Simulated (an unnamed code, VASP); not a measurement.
# Cu2O (Cuprite): VASP beside the unnamed code, part 3 of 3

One calculation is typed for both programs; each brings its own data sets. How far apart do they land? The cell is taken from a series of runs on this material, whose earlier steps may have relaxed, scaled, displaced or heated it; both programs get it as it stands.

VASP 6.6.1 and the unnamed code.

So far: Set-up; VASP: zone-centre phonons, LDA.

## Step 3: unnamed code: zone-centre phonons, LDA

Level of this step: the unnamed code beside VASP: Kohn-Sham DFT, plane waves, LDA (unnamed code).

The unnamed code runs on its default PAW (the set named soft_2) files.

The same cell, functional (in two slightly different forms) and mesh now go to the unnamed code, which takes its cutoff from its data sets.

Input file input.yaml:

```yaml
crystal:
  lattice:
    - [4.1666295967, 0.0, 0.0]
    - [0.0, 4.1666295967, 0.0]
    - [0.0, 0.0, 4.1666295967]
  atoms:
    - { symbol: Cu, position: [0.25, 0.25, 0.25] }
    - { symbol: Cu, position: [0.25, 0.75, 0.75] }
    - { symbol: Cu, position: [0.75, 0.75, 0.25] }
    - { symbol: Cu, position: [0.75, 0.25, 0.75] }
    - { symbol: O, position: [0.0, 0.0, 0.0] }
    - { symbol: O, position: [0.5, 0.5, 0.5] }
kpoints:
  mp_grid: { grid: [6, 6, 6] }
hamiltonian:
  xc: lda
scf:
  occupations: { method: fixed }
output:
  eigenvalues: true
phonons:
  method: dfpt
  dielectric: true
  rigid_motions: translations
```

Command:

```bash
$ dft run input.yaml --threads 8 --pin off --max-ram 14336MiB --backend cpu --events-out ev --progress --plain --runs-dir out
```

Numbers of over 12 decimals in the logs are rounded to 6 here.

Output:

```text
Engine: dft, aarch64-unknown-linux-gnu
Pseudopotentials: kind: paw
Pseudopotential: Cu, paw, valence charge 19, recommended cutoff 420 eV (normal), Cu.paw
Pseudopotential: O, paw, valence charge 6, recommended cutoff 420 eV (normal), O.paw
Functional definition: SPW92
  exchange = slater_x
  correlation = pw_c
Crystal: 6 atoms, lattice volume = 72.336 Å³
Basis set: ecut = 420 eV, 1365 PW (Γ), exchange–correlation on 60×60×60 points (8 copies of the dense FFT grid, shifted against one another)
Bands: 53, of which v1, the nominal top of the filled ones, is band 44 counted from 1 (43 counted from 0)
Symmetry: 48 space group operations
k-points: 68 of 216 (irreducible under 2 space group operations, time reversal used)
Non-local potential: Cu, projectors of the file, l = 0: 3, l = 1: 2, l = 2: 3, l = 3: 1
Non-local potential: O, projectors of the file, l = 0: 2, l = 1: 2, l = 2: 1
PAW form: soft (Blöchl's): semilocal exchange-correlation on the pseudo side does not see the compensation charge
PAW frozen core: Cu, regenerated for the run's functional, and the local potential with it (the file was generated under x = pbe(κ = 0.804, μ = 0.219515), c = pbe(β = 0.066725))
PAW frozen core: O, regenerated for the run's functional, and the local potential with it (the file was generated under x = pbe(κ = 0.804, μ = 0.219515), c = pbe(β = 0.066725))
PAW one-centre angular grid: Cu, 590 points (default); XC on 64 Gauss nodes
PAW one-centre angular grid: O, 110 points (default); XC on 64 Gauss nodes
Initial density: superposition of atomic densities (neutral atoms: chi_scale 0, normalization atom), corrected by the library's trained network
Initial wavefunctions: pseudopotential atomic-orbital guess
Functional: x = slater, c = lda
SCF iter   1: F=—  HF=-27330.672799 eV  |F-HF|=—  |Δ(HF+E_count)|=         —  Δρ=2.39e-2  dr2=2.46e-1  ethr=1.77e-3  ⟨swp⟩=4.9  Hψ=11679  notcnv=0  defer=457
preconditioner: auto → Resta (q_TF=auto, 2.819 Å⁻¹)  ε∞=11.0  [insulator: Δε(μ)=0.699 eV  Ē_g=10.357 eV  n_scr=26 (ndim 8)  ℏωp=32.7 eV  f_vac=0.015  ε∞_Penn≈11.0]
SCF iter   2: F=—  HF=-27330.632035 eV  |F-HF|=—  |Δ(HF+E_count)|=   4.08e-2  Δρ=1.11e-2  dr2=5.32e-2  ethr=2.80e-4  ⟨swp⟩=2.3  Hψ=6099  notcnv=0  defer=449
SCF iter   3: F=—  HF=-27330.612350 eV  |F-HF|=—  |Δ(HF+E_count)|=   1.97e-2  Δρ=5.16e-3  dr2=9.37e-3  ethr=6.04e-5  ⟨swp⟩=2.5  Hψ=6192  notcnv=0  defer=459
SCF iter   4: F=—  HF=-27330.610565 eV  |F-HF|=—  |Δ(HF+E_count)|=   1.78e-3  Δρ=1.87e-3  dr2=1.27e-3  ethr=1.06e-5  ⟨swp⟩=2.4  Hψ=4755  notcnv=0  defer=466
SCF iter   5: F=—  HF=-27330.610194 eV  |F-HF|=—  |Δ(HF+E_count)|=   3.71e-4  Δρ=3.34e-4  dr2=6.06e-5  ethr=1.44e-6  ⟨swp⟩=2.4  Hψ=4939  notcnv=0  defer=229
SCF iter   6: F=—  HF=-27330.610192 eV  |F-HF|=—  |Δ(HF+E_count)|=   1.83e-6  Δρ=8.89e-5  dr2=2.53e-6  ethr=6.88e-8  ⟨swp⟩=2.1  Hψ=5102  notcnv=0  defer=216
SCF iter   7: F=—  HF=-27330.610195 eV  |F-HF|=—  |Δ(HF+E_count)|=   3.74e-6  Δρ=3.48e-5  dr2=4.74e-7  ethr=2.87e-9  ⟨swp⟩=1.1  Hψ=3527  notcnv=0  defer=216
SCF iter   8: F=—  HF=-27330.610195 eV  |F-HF|=—  |Δ(HF+E_count)|=   6.15e-9  Δρ=3.22e-6  dr2=8.05e-9  ethr=5.38e-10  ⟨swp⟩=2.1  Hψ=5196  notcnv=0  defer=216
SCF iter   9: F=—  HF=-27330.610195 eV  |F-HF|=—  |Δ(HF+E_count)|=  7.89e-10  Δρ=8.38e-7  dr2=4.52e-10  ethr=9.15e-12  ⟨swp⟩=2.5  Hψ=5565  notcnv=0  defer=216
SCF iter  10: F=-27330.610195 eV  HF=-27330.610195 eV  |F-HF|=3.64e-12  |Δ(HF+E_count)|=  1.82e-11  Δρ=1.10e-7  dr2=8.21e-12  ethr=1.00e-12  ⟨swp⟩=10.8  Hψ=19283  notcnv=0
SCF 1 converged in 10 iterations: F = -27330.610195 eV  dr2 = 8.21e-12
  greatest PAW one-centre occupation: 1.000 electrons in one spin orbital (limit 2), on the Cu atom at site 3 (counted from 0), in its partial waves of l = 0
DFPT response loops at Γ: preconditioner auto → Resta (q_TF=auto, 2.819 Å⁻¹)  ε∞=9.2 (no band partly filled); β = 1.00, the filter's whole step (`scf.mixing.beta` (0.50) is not read by the response loops at its default; to damp them type it under 1.00, their step now; it binds the ground state too); Broyden in place of MSR1
── the response to a field inside a basis, on 10×10×10 k-points: an SCF that follows is theirs, and a resumed run solves both again ──
Bands: 45, of which v1, the nominal top of the filled ones, is band 44 counted from 1 (43 counted from 0)
k-points: 35
Initial density: handed on by an earlier stage of this run
Initial wavefunctions: pseudopotential atomic-orbital guess (no wavefunctions were taken with the density)
Eigensolver: Dense (35 Hₖ)
SCF iter   1: F=—  HF=-27330.544914 eV  |F-HF|=—  |Δ(HF+E_count)|=         —  Δρ=4.35e-4  dr2=3.57e-5  ethr=1.00e-1
preconditioner: auto → Resta (q_TF=auto, 2.819 Å⁻¹)  ε∞=27.1  [insulator: Δε(μ)=0.725 eV  Ē_g=6.401 eV  n_scr=26 (ndim 8)  ℏωp=32.7 eV  f_vac=0.013  ε∞_Penn≈27.1]
SCF iter   2: F=—  HF=-27330.544907 eV  |F-HF|=—  |Δ(HF+E_count)|=   6.79e-6  Δρ=2.42e-4  dr2=2.36e-5  ethr=4.05e-8
SCF iter   3: F=—  HF=-27330.544904 eV  |F-HF|=—  |Δ(HF+E_count)|=   3.00e-6  Δρ=1.50e-4  dr2=7.22e-6  ethr=2.68e-8
SCF iter   4: F=—  HF=-27330.544902 eV  |F-HF|=—  |Δ(HF+E_count)|=   2.01e-6  Δρ=6.05e-5  dr2=1.08e-6  ethr=8.21e-9
SCF iter   5: F=—  HF=-27330.544902 eV  |F-HF|=—  |Δ(HF+E_count)|=   3.07e-7  Δρ=1.54e-5  dr2=1.34e-7  ethr=1.22e-9
SCF iter   6: F=-27330.544902 eV  HF=-27330.544902 eV  |F-HF|=2.38e-8  |Δ(HF+E_count)|=   1.89e-8  Δρ=6.79e-6  dr2=2.85e-8  ethr=1.52e-10
SCF 1 converged in 6 iterations: F = -27330.544902 eV  dr2 = 2.85e-8
  greatest PAW one-centre occupation: 1.000 electrons in one spin orbital (limit 2), on the Cu atom at site 2 (counted from 0), in its partial waves of l = 0
DFPT response loops at Γ: preconditioner auto → Resta (q_TF=auto, 2.819 Å⁻¹)  ε∞=9.1 (no band partly filled); β = 1.00, the filter's whole step (`scf.mixing.beta` (0.50) is not read by the response loops at its default; to damp them type it under 1.00, their step now; it binds the ground state too); Broyden in place of MSR1
WARN: field response: inside a basis, on 10×10×10 points, no mesh in reach settles it: take ε∞, Z* and everything formed from them with what they may err, as stated (eps_inf_uncertainty, zstar_uncertainty_e), and compare with field_mesh: kpoints on a denser kpoints.mp_grid
WARN: field response: ε∞ stands inside a basis, on 10×10×10 points; the force constants stand on the 6×6×6 k-mesh, whose period is 7.96 times the interband length at k = (0.0000, 0.0000, 0.0000), direct gap 0.707 eV, under 14: take them and everything formed from them as unconverged, and compare with a denser kpoints.mp_grid
SCF converged after 10 iterations
Free energy (F): -27330.610195 eV
Harris-Foulkes:  -27330.610195 eV  (|F-HF|=3.64e-12)
Internal energy: -27330.610195 eV  (E = F + TS)
E sigma→0 (E₀):  -27330.610195 eV
Fermi energy:    11.738314 eV
--- Per-component energies (eV) ---
  E_band       = -1772.309801
  E_kinetic    = 1548.495679
  E_local      = -19278.003885  (includes V_loc(G=0)·N_el)
  E_nonlocal   = 1692.693224
  E_hartree    = 8401.380491
  E_xc         = -496.220103
  E_vxc        = -641.943390  (∫ρ·V_xc dr)
  E_paw        = -6676.177823  (= ΣΔE_a)
  E_vpaw       = -1896.318535  (= ΣTr[D̂ρ^β])
  E_aug_tail   = 0.006124  (compensation charges beyond the density's cutoff)
  E_ewald      = -12524.776385
  E_core_change = 1.992483  (= ΣΔE_core)
  E_smearing   = -0.000000  (= −TS)
  E_closure    = -0.000000  (closes the sum)
  Σ components = -27330.610195   (vs F -27330.610195, Δ=0.00e0)
--- Band table (eV; the first three rows and the last of 68) ---
  k-point 0: bands = [... 40 lower, 10.0240, 11.7383, 11.7383, 11.7383, 12.4451, 12.7034, 12.7034, 19.9957, ... 5 higher]
  k-point 1: bands = [... 40 lower, 9.9970, 10.7173, 11.6608, 11.6608, 12.6885, 13.1881, 13.8088, 19.4967, ... 5 higher]
  k-point 2: bands = [... 40 lower, 10.1946, 10.1946, 11.4517, 11.4517, 13.3471, 14.3516, 14.5748, 17.7793, ... 5 higher]
  k-point 67: bands = [... 40 lower, 10.6579, 11.1141, 11.1141, 11.1141, 14.0496, 14.0496, 14.0496, 16.8212, ... 5 higher]
--- Phonons (Γ-DFPT): 2 representative perturbations + reference, on 68 of 216 k-points (Σ response iterations 8) ---
  k mesh reduced under 2 symmetry operations, with k and −k counted as one. Each operation leaves every solved perturbation unchanged. A smaller set is not considered because the run solves the response to a homogeneous field
  ASR residual: 1.687e-5 → 0.000e0 eV/Å²; symmetrization residual: 1.638e-6 eV/Å²
  ASR residual per site (eV/Å²): 6.59e-6 6.59e-6 6.59e-6 6.59e-6 1.69e-5 1.69e-5
  Γ frequencies (cm⁻¹): 0.00 0.00 0.00 63.13 63.13 63.13 83.31 83.31 151.73 151.73 151.73 376.39 561.25 561.25 561.25 684.59 684.59 684.59
  ε∞ (high-frequency dielectric tensor):
        9.927046    -0.000000     0.000000
       -0.000000     9.927046     0.000000
        0.000000     0.000000     9.927046
  ε⁰ (static dielectric tensor: ions relaxed, cell fixed):
       10.908565     0.000000     0.000000
        0.000000    10.908565    -0.000000
        0.000000    -0.000000    10.908565
  ε⁰ − ε∞ (ionic part):
        0.981519     0.000000     0.000000
        0.000000     0.981519    -0.000000
        0.000000    -0.000000     0.981519
  softest optical mode at Γ: 63.13 cm⁻¹; the repairs (sum rule, projections) moved no ω² at Γ by more than (0.89 cm⁻¹)²
  Born effective charges Z* (e; rows j = field, columns β = displacement):
    site 0:
         0.84276    0.36438    0.36438
         0.36438    0.84276    0.36438
         0.36438    0.36438    0.84276
    site 1:
         0.84276   -0.36438   -0.36438
        -0.36438    0.84276    0.36438
        -0.36438    0.36438    0.84276
    site 2:
         0.84276    0.36438   -0.36438
         0.36438    0.84276   -0.36438
        -0.36438   -0.36438    0.84276
    site 3:
         0.84276   -0.36438    0.36438
        -0.36438    0.84276   -0.36438
         0.36438   -0.36438    0.84276
    site 4:
        -1.68551    0.00000    0.00000
        -0.00000   -1.68551    0.00000
        -0.00000    0.00000   -1.68551
    site 5:
[...]
Z* charge neutrality: 2.106e-3 e pre-enforcement
  solved inside a basis spanned on kpoints, on 10×10×10 k-points transformed towards the longest dipole, which do not settle them: ε∞ is read to err by 1.1e-1, Z* by 6.1e-2 e (field_mesh: kpoints solves on kpoints); Z* is corrected for what the basis lacks
  optical modes at Γ without the LO–TO term, one row a degenerate level:
      ω (cm⁻¹)  modes    IR ((D/Å)²/amu)
[...]
optical modes at Γ + LO–TO along q̂ = [1.0000, 0.0000, 0.0000]:
      ω (cm⁻¹)  modes    IR ((D/Å)²/amu)
[...]
optical modes at Γ + LO–TO along q̂ = [0.0000, 1.0000, 0.0000]:
      ω (cm⁻¹)  modes    IR ((D/Å)²/amu)
[...]
optical modes at Γ + LO–TO along q̂ = [0.0000, 0.0000, 1.0000]:
      ω (cm⁻¹)  modes    IR ((D/Å)²/amu)
         63.13      3             0.0000
         83.31      2             0.0000
        151.73      2             0.6190
        154.56      1             0.2743
        376.39      1             0.0000
        561.25      3             0.0000
        684.59      2            18.6019
        704.51      1             9.3361
```

Run time: 34 s. Hardware: 8 threads of Arm Neoverse V2, shared host; peak memory 1.4 GiB.

Reading the cycles: dr2 is the Hartree energy of the density residual (eV), the measure of convergence; HF is the Harris–Foulkes estimate of the energy, which meets the free energy F at convergence.

## Step 4: Comparison

Known differences besides the potentials themselves: the two LDA forms differ slightly; fixed occupations in the unnamed code, narrow Gaussian smearing in VASP; VASP's response is taken on the typed mesh, the unnamed code refines its own for the field response alone; the data sets hold 88 valence electrons in the unnamed code (on its default PAW (the set named soft_2) files) and 56 in VASP; the cutoff is 420 eV in the unnamed code and 600 eV in VASP; VASP's log shows a relativistic correction to its local exchange, the unnamed code's none. Total energies have different zeros and are not compared.

Both answers:

```
                                     quantity  unnamed  VASP  difference
                                        ε∞ xx    9.93  11.16    -11.07 %
                                        ε∞ yy    9.93  11.16    -11.07 %
                                        ε∞ zz    9.93  11.16    -11.07 %
Born charge of Cu1 (mean of the diagonal) (e)    0.84   0.91       -0.06
 Born charge of O5 (mean of the diagonal) (e)   -1.69  -1.81       +0.13
                   optical mode 1 to 3 (cm⁻¹)    63.1   64.1     -1.58 %
                   optical mode 4 to 5 (cm⁻¹)    83.3   84.3     -1.22 %
                   optical mode 6 to 8 (cm⁻¹)   151.7  149.8     +1.32 %
                        optical mode 9 (cm⁻¹)   376.4  386.7     -2.67 %
                 optical mode 10 to 12 (cm⁻¹)   561.2  571.1     -1.73 %
                 optical mode 13 to 15 (cm⁻¹)   684.6  699.2     -2.10 %
```

Modes are paired by rising frequency, not by their patterns, so a pair may set unlike modes beside each other; they are those without the splitting of longitudinal modes.

## Step 5: Results

```json
{
  "difference in ε∞ xx (zone-centre phonons, LDA)": "-11 %"
}
```

What this shows: The difference in ε∞ xx is -11 % (zone-centre phonons, LDA), beyond the 5 % picked in this series as the mark of a large difference. The data sets hold unlike numbers of valence electrons (88 in the unnamed code and 56 in VASP), so part of the differences may come from the potentials. What causes the difference of the zone-centre phonons, LDA pair stays open here. How closely two codes agree says nothing of how well the functional describes the real material.

## A fault in the set-up: too coarse a k mesh for the dielectric tensor

The run discussed here is from an earlier part, so its input isn't shown above.

The dielectric tensor of VASP's phonon run of Cu2O at LDA comes from a 6×6×6 mesh. It converges far more slowly with the k mesh than the energy does, because the transitions with the least energy weigh most and often lie in a small part of the zone. VASP doesn't warn of that, so only denser meshes can show it.

The rerun has a denser mesh (without the modes, to save time). Changes to INCAR:

```diff
-IBRION = 8
-KPAR = 2
+KPAR = 4
```

KPOINTS:

```
Automatic mesh
0
Gamma
24 24 24
0 0 0
```

KPAR shares the k points among the ranks and VASP rounds the bands to 40 for these ranks. Before and after:

| run | k mesh | ε∞ xx | Born charge xx of the first O (e) |
| --- | --- | --- | --- |
| first run | 6×6×6 | 11.163 | -1.813 |
| the same again | 6×6×6 | 11.163 | -1.813 |
| test | 9×9×9 | 10.081 | -1.716 |
| test | 12×12×12 | 9.810 | -1.696 |
| test | 18×18×18 | 9.695 | -1.689 |
| rerun | 24×24×24 | 9.680 | -1.688 |

The last two rows agree within 0.015 in ε∞ and 0.001 e, so these results are converged in this setting to about that. The first run was on 2 MPI ranks of Intel Xeon Platinum 8488C (Sapphire Rapids), shared host. The new runs used another build of VASP 6.6.1, on 32 MPI ranks of AMD EPYC (Zen 3) in a virtual machine, shared host.

ε∞ xx goes from 11.163 to 9.680 (-13.3 %) and the Born charge xx of the first O goes from -1.813 to -1.688 e (-6.9 %). These values supersede the first ones. Other numbers and conclusions above still rest on the first settings, and may be off too.

Beside the unnamed code, whose run is unchanged and keeps its own mesh (differences are the unnamed code less VASP):

| quantity | unnamed code | VASP, first | VASP, rerun | difference, first | difference, rerun |
| --- | --- | --- | --- | --- | --- |
| ε∞ xx | 9.927 | 11.163 | 9.680 | -1.236 | +0.247 |
| mean Born charge of the first Cu (e) | 0.843 | 0.906 | 0.844 | -0.064 | -0.001 |
| mean Born charge of the first O (e) | -1.686 | -1.813 | -1.688 | +0.127 | +0.003 |

The rerun lies closer to the unnamed code in every row, so VASP's set-up was at least part of the first difference there.

[Lines on the potential files, build, host, timing and source positions are cut from VASP's logs without a mark.]

[Logs are printed without paths, hosts, clocks, repeated set-up lines and the standing remarks that a program may print on its own settings, such as how far it seeks lower states.]

[Hosts, paths, dates, database ids (printed as entryN), source tags and the programs' standing remarks are cut or masked in the printed files.]

[VASP runs that did not converge can be left out without a line of their own.]
